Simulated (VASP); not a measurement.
# ZrTeSe in VASP: further runs

Runs on ZrTeSe. Level: PBE. Tasks: single point, relaxation of cell and atoms.

All numbers are computed with VASP 6.6.1; they aren't measurements. Logs are shortened: lines on timing, memory, paths and dates and some standing lists are left out, and cuts for length are marked.

### 1 The cell of the first run

The cell holds a slab with vacuum, 3 atoms: a = 3.870 Å, b = 3.870 Å, c = 31.086 Å, α = 90.00°, β = 90.00°, γ = 120.00°.

### 2 Single point, PBE

Contents of INCAR:

```
SYSTEM = ZrTeSe
PREC = Accurate
ENCUT = 520
EDIFF = 1E-6
ISMEAR = -1
SIGMA = 0.02
LREAL = .False.
LASPH = .True.
NELM = 80
ALGO = Normal
ISIF = 2
LWAVE = .False.
LCHARG = .True.
LDIPOL = .True.
IDIPOL = 3
DIPOL = 0.5 0.5 0.290
GGA = PE
LELF = .True.
LVHAR = .True.
LVACPOTAV = .True.
NBANDS = 19
```

Contents of KPOINTS:

```
Automatic mesh
0
Gamma
  6 6 1
  0 0 0
```

Contents of POSCAR:

```
ZrTeSe
1.0
    3.8696581839      0.0000000000      0.0000000000
   -1.9348290919      3.3512222912      0.0000000000
    0.0000000000      0.0000000000     31.0863133048
Zr Se Te
1 1 1
Direct
    0.0000000000      0.0000000000      0.2939052998
    0.3333333333      0.6666666667      0.3419576816
    0.6666666667      0.3333333333      0.2326864583
```

Potentials or basis: VASP PAW PBE potentials, release 64 (Zr_sv, Se, Te).

The run is started by

```sh
> cat potpaw_PBE.64/Zr_sv/POTCAR potpaw_PBE.64/Se/POTCAR potpaw_PBE.64/Te/POTCAR > POTCAR
> mpirun -np 1 vasp_std > vasp.out
```

OUTCAR:

```text
SYSTEM = ZrTeSe
   PREC = Accurate
   ENCUT = 520
   EDIFF = 1E-6
   ISMEAR = -1
   LREAL = .False.
   LASPH = .True.
   NELM = 80
   ISIF = 2
   GGA = PE

 ion  position               nearest neighbor table
   1  0.000  0.000  0.294-   2 2.69   2 2.69   2 2.69   3 2.93   3 2.93   3 2.93
   2  0.333  0.667  0.342-   1 2.69   1 2.69   1 2.69
   3  0.667  0.333  0.233-   1 2.93   1 2.93   1 2.93

  LATTYP: Found a hexagonal cell.
 ALAT       =     3.8696581839
 C/A-ratio  =     8.0333486389

  Lattice vectors:

 A1 = (   3.8696581839,   0.0000000000,   0.0000000000)
 A2 = (  -1.9348290919,   3.3512222912,   0.0000000000)
 A3 = (   0.0000000000,   0.0000000000,  31.0863133048)

Analysis of symmetry for initial positions (statically):
=====================================================================
 Subroutine PRICEL returns:
 Original cell was already a primitive cell.

 Routine SETGRP: Setting up the symmetry group for a
 hexagonal supercell.

 Subroutine GETGRP returns: Found  6 space group operations
 (whereof  6 operations were pure point group operations)
 out of a pool of 24 trial point group operations.

The static configuration has the point symmetry C_3v.

Analysis of symmetry for dynamics (positions and initial velocities):
=====================================================================
 Subroutine PRICEL returns:
 Original cell was already a primitive cell.

 Routine SETGRP: Setting up the symmetry group for a
 hexagonal supercell.

 Subroutine GETGRP returns: Found  6 space group operations
 (whereof  6 operations were pure point group operations)
 out of a pool of 24 trial point group operations.

The dynamic configuration has the point symmetry C_3v.

 Subroutine INISYM returns: Found  6 space group operations
 (whereof  6 operations are pure point group operations),
 and found     1 'primitive' translations

----------------------------------------------------------------------------------------

                                     Primitive cell

  volume of cell :     403.1299

  direct lattice vectors                    reciprocal lattice vectors
     3.869658184  0.000000000  0.000000000     0.258420758  0.149199294  0.000000000
    -1.934829092  3.351222291  0.000000000     0.000000000  0.298398588  0.000000000
     0.000000000  0.000000000 31.086313305     0.000000000  0.000000000  0.032168498

  length of vectors
     3.869658184  3.869658184 31.086313305     0.298398588  0.298398588  0.032168498

  position of ions in fractional coordinates (direct lattice)
     0.000000000  0.000000000  0.293905300
     0.333333333  0.666666667  0.341957682
     0.666666667  0.333333333  0.232686458

  ion indices of the primitive-cell ions
   primitive index   ion index
                 1           1
                 2           2
                 3           3

----------------------------------------------------------------------------------------

 KPOINTS: Automatic mesh

Automatic generation of k-mesh.
 Grid dimensions read from file:
 generate k-points for:    6    6    1

 Generating k-lattice:

  Cartesian coordinates                     Fractional coordinates (reciprocal lattice)
     0.043070126  0.024866549  0.000000000     0.166666667  0.000000000  0.000000000
     0.000000000  0.049733098  0.000000000     0.000000000  0.166666667  0.000000000
     0.000000000  0.000000000  0.032168498     0.000000000  0.000000000  1.000000000

  Length of vectors
     0.049733098  0.049733098  0.032168498

  Shift w.r.t. Gamma in fractional coordinates (k-lattice)
     0.000000000  0.000000000  0.000000000

 Subroutine IBZKPT returns following result:
 ===========================================

 Found      7 irreducible k-points:

 Following reciprocal coordinates:
            Coordinates               Weight
  0.000000  0.000000  0.000000      1.000000
  0.166667  0.000000  0.000000      6.000000
  0.333333  0.000000  0.000000      6.000000
  0.500000  0.000000  0.000000      3.000000
  0.166667  0.166667  0.000000      6.000000
  0.333333  0.166667  0.000000     12.000000
  0.333333  0.333333  0.000000      2.000000
   k-points           NKPTS =      7   k-points in BZ     NKDIM =      7   number of bands    NBANDS=     19
   number of dos      NEDOS =    301   number of ions     NIONS =      3
   total plane-waves  NPLWV = 216000
   dimension x,y,z NGX =    30 NGY =   30 NGZ =  240
   dimension x,y,z NGXF=    60 NGYF=   60 NGZF=  480
   ions per type =               1   1   1
   NGX,Y,Z   is equivalent  to a cutoff of  12.89, 12.89, 12.83 a.u.
   NGXF,Y,Z  is equivalent  to a cutoff of  25.78, 25.78, 25.67 a.u.
 SYSTEM =  ZrTeSe
   PREC   = accura    normal or accurate (medium, high low for compatibility)
   ISTART =      0    job   : 0-new  1-cont  2-samecut
   ICHARG =      2    charge: 1-file 2-atom 10-const
   ISPIN  =      1    spin polarized calculation?
   LNONCOLLINEAR =      F non collinear calculations
   LSORBIT =      F    spin-orbit coupling
   LASPH  =      T    aspherical Exc in radial PAW
   ENCUT  =  520.0 eV  38.22 Ry    6.18 a.u.   7.19  7.19 57.80*2*pi/ulx,y,z
   NELM   =     80;   NELMIN=  2; NELMDL= -5     # of ELM steps
   EDIFF  = 0.1E-05   stopping-criterion for ELM
   LREAL  =      F    real-space projection
   EDIFFG = 0.1E-04   stopping-criterion for IOM
   NSW    =      0    number of steps for IOM
   IBRION =     -1    ionic relax: 0-MD 1-quasi-New 2-CG
   NFREE  =      0    steps in history (QN), initial steepest desc. (CG)
   ISIF   =      2    stress and relaxation
   ISYM   =      2    0-nonsym 1-usesym 2-fastsym
   POTIM  = 0.5000    time-step for ionic-motion
   TEBEG  =    0.0;   TEEND  =   0.0 temperature during run
   PSTRESS=    0.0 pullay stress
   NELECT =      24.0000    total number of electrons
   NUPDOWN=      -1.0000    fix difference up-down
   EMIN   =  10.00;   EMAX   =-10.00  energy-range for DOS
   EFERMI =   0.00;   METHOD = LEGACY
   ISMEAR =    -1;   SIGMA  =   0.02  broadening in eV -4-tet -1-fermi 0-gaus
   EFERMI_NEDOS =   21; number of points for ismear=-14 and -15
   IALGO  =     38    algorithm
   IMIX   =      4    mixing-type and parameters
     AMIX     =   0.40;   BMIX     =  1.00
     AMIX_MAG =   1.60;   BMIX_MAG =  1.00
  volume/ion in A,a.u.               =     134.38       906.82
  Fermi-wavevector in a.u.,A,eV,Ry     =   0.639239  1.207987  5.559709  0.408627
  Thomas-Fermi vector in A             =   1.704848
   LORBIT       =      0    0 simple, 1 ext, 2 COOP (PROOUT), +10 PAW based schemes
   GGA     = PE    functional components
   LHFCALC =     F    Hartree Fock is set to
   AEXX    =    0.0000 exact exchange contribution
   IVDW    =     0    specifies the selected vdW correction
   LEPSILON=     F    determine dielectric tensor
   LRPA    =     F    only Hartree local field effects (RPA)
 non-spin polarized calculation
  energy-cutoff  :      520.00
  volume of cell :      403.13
 maximum number of plane-waves:     10899
 NGX is ok and might be reduce to    30
   NGX = 15   NGY = 15   NGZ =115

 dipolmoment           0.000000      0.000000     -0.012732 electrons x Angstroem

 number of electron      24.0000000 magnetization

 dipolmoment           0.000000      0.000000      0.004348 electrons x Angstroem

 Free energy of the ion-electron system (eV)
  ---------------------------------------------------
  ext. energy  EPLUGINS =         0.00000000
  ---------------------------------------------------
  free energy    TOTEN  =       -18.50911694 eV

  energy without entropy =      -18.50694347  energy(sigma->0) =      -18.50803021

 E-fermi :  -2.6709     XC(G=0):  -2.3412

 val. band max:       -2.6845548385   @ k =   0.5000   0.0000   0.0000
 cond. band min:      -2.5302021744   @ k =   0.3333   0.0000   0.0000
 fundamental gap:      0.1543526641
 Fermi energy:        -2.6708514500

 k-point     1 :       0.0000    0.0000    0.0000
  band No.  band energies     occupation
      1     -52.4660      2.00000
      2     -30.4848      2.00000
      3     -30.4287      2.00000
      4     -30.4287      2.00000
      5     -15.8563      2.00000
      6     -13.9180      2.00000
[... 11 lines left out ...]
     18       1.2004      0.00000
     19       1.8552      0.00000

 k-point     2 :       0.1667    0.0000    0.0000
  band No.  band energies     occupation
      1     -52.4638      2.00000
      2     -30.4778      2.00000
      3     -30.4636      2.00000
      4     -30.4366      2.00000
      5     -15.7125      2.00000
      6     -13.7594      2.00000
[... 11 lines left out ...]
     18       1.8842      0.00000
     19       2.3116      0.00000

 k-point     3 :       0.3333    0.0000    0.0000
  band No.  band energies     occupation
      1     -52.4593      2.00000
      2     -30.5372      2.00000
      3     -30.4589      2.00000
      4     -30.4525      2.00000
      5     -15.4414      2.00000
      6     -13.3366      2.00000
[... 11 lines left out ...]
     18       2.4239      0.00000
     19       2.9600      0.00000

 k-point     4 :       0.5000    0.0000    0.0000
  band No.  band energies     occupation
      1     -52.4570      2.00000
      2     -30.5723      2.00000
      3     -30.4603      2.00000
      4     -30.4506      2.00000
      5     -15.3170      2.00000
      6     -13.0419      2.00000
[... 11 lines left out ...]
     18       2.0994      0.00000
     19       2.3032      0.00000

 k-point     5 :       0.1667    0.1667    0.0000
  band No.  band energies     occupation
      1     -52.4604      2.00000
      2     -30.5124      2.00000
      3     -30.4643      2.00000
      4     -30.4544      2.00000
      5     -15.5057      2.00000
      6     -13.4626      2.00000
[... 11 lines left out ...]
     18       2.6970      0.00000
     19       3.0117      0.00000

 k-point     6 :       0.3333    0.1667    0.0000
  band No.  band energies     occupation
      1     -52.4570      2.00000
      2     -30.5537      2.00000
      3     -30.4793      2.00000
      4     -30.4506      2.00000
      5     -15.3129      2.00000
      6     -13.0618      2.00000
[... 11 lines left out ...]
     18       2.7885      0.00000
     19       3.3297      0.00000

 k-point     7 :       0.3333    0.3333    0.0000
  band No.  band energies     occupation
      1     -52.4559      2.00000
      2     -30.5336      2.00000
      3     -30.5211      2.00000
      4     -30.4467      2.00000
      5     -15.2485      2.00000
      6     -12.9139      2.00000
[... 11 lines left out ...]
     18       2.9870      0.00000
     19       4.0859      0.00000

------------------------ aborting loop because EDIFF is reached ----------------------------------------

  FORCE on cell =-STRESS in cart. coord.  units (eV):
  Direction    XX          YY          ZZ          XY          YZ          ZX
  --------------------------------------------------------------------------------------
  -------------------------------------------------------------------------------------
  Total        0.0249928      0.0249928      0.0458584      0.0000000     -0.0000000     -0.0000000
  in kB        0.0993301      0.0993301      0.1822569      0.0000000     -0.0000000     -0.0000000
  external PRESSURE =       0.1269724 kB  Pullay stress =       0.0000000 kB

 VOLUME and BASIS-vectors are now :
 -----------------------------------------------------------------------------
  energy-cutoff  :      520.00
  volume of cell :      403.13
      direct lattice vectors                 reciprocal lattice vectors
     3.869658184  0.000000000  0.000000000     0.258420758  0.149199294  0.000000000
    -1.934829092  3.351222291  0.000000000     0.000000000  0.298398588  0.000000000
     0.000000000  0.000000000 31.086313305     0.000000000  0.000000000  0.032168498

 POSITION                                       TOTAL-FORCE (eV/Angst)
 -----------------------------------------------------------------------------------
      0.00000      0.00000      9.13643         0.000000     -0.000000      0.000589
     -0.00000      2.23415     10.63020        -0.000000     -0.000000      0.016949
      1.93483      1.11707      7.23336         0.000000      0.000000     -0.017538
 -----------------------------------------------------------------------------------
    total drift:                                0.000000     -0.000000     -0.000024

  FREE ENERGIE OF THE ION-ELECTRON SYSTEM (eV)
  ---------------------------------------------------
  free  energy   TOTEN  =       -18.5091169430 eV

  energy  without entropy=      -18.5069434699  energy(sigma->0) =      -18.50803021

 vacuum level on the upper side and lower side of the slab         2.243         2.182
```

Run time: 73 s. Hardware: 1 thread of Intel Xeon 6975P-C (Granite Rapids), shared host; peak memory 0.53 GiB.

Results:

* Free energy: -18.5091 eV
* Largest force: 0.018 eV/Å
* Band gap on the k mesh: zero (band 12 reaches -2.45 eV, above the bottom of band 13 at -2.68 eV)

Forces in eV/Å, atoms in the order of the input:
```
Zr   0.000  0.000  0.001
Se   0.000  0.000  0.017
Te   0.000  0.000 -0.018
```

Caveat: spin-orbit coupling is left out, which moves the levels of the heavy elements.

(Continued in part 2 of 2.)

The «fundamental gap» in VASP's log is the distance between the sampled levels on either side of the Fermi energy, which even a metal has on a finite mesh.
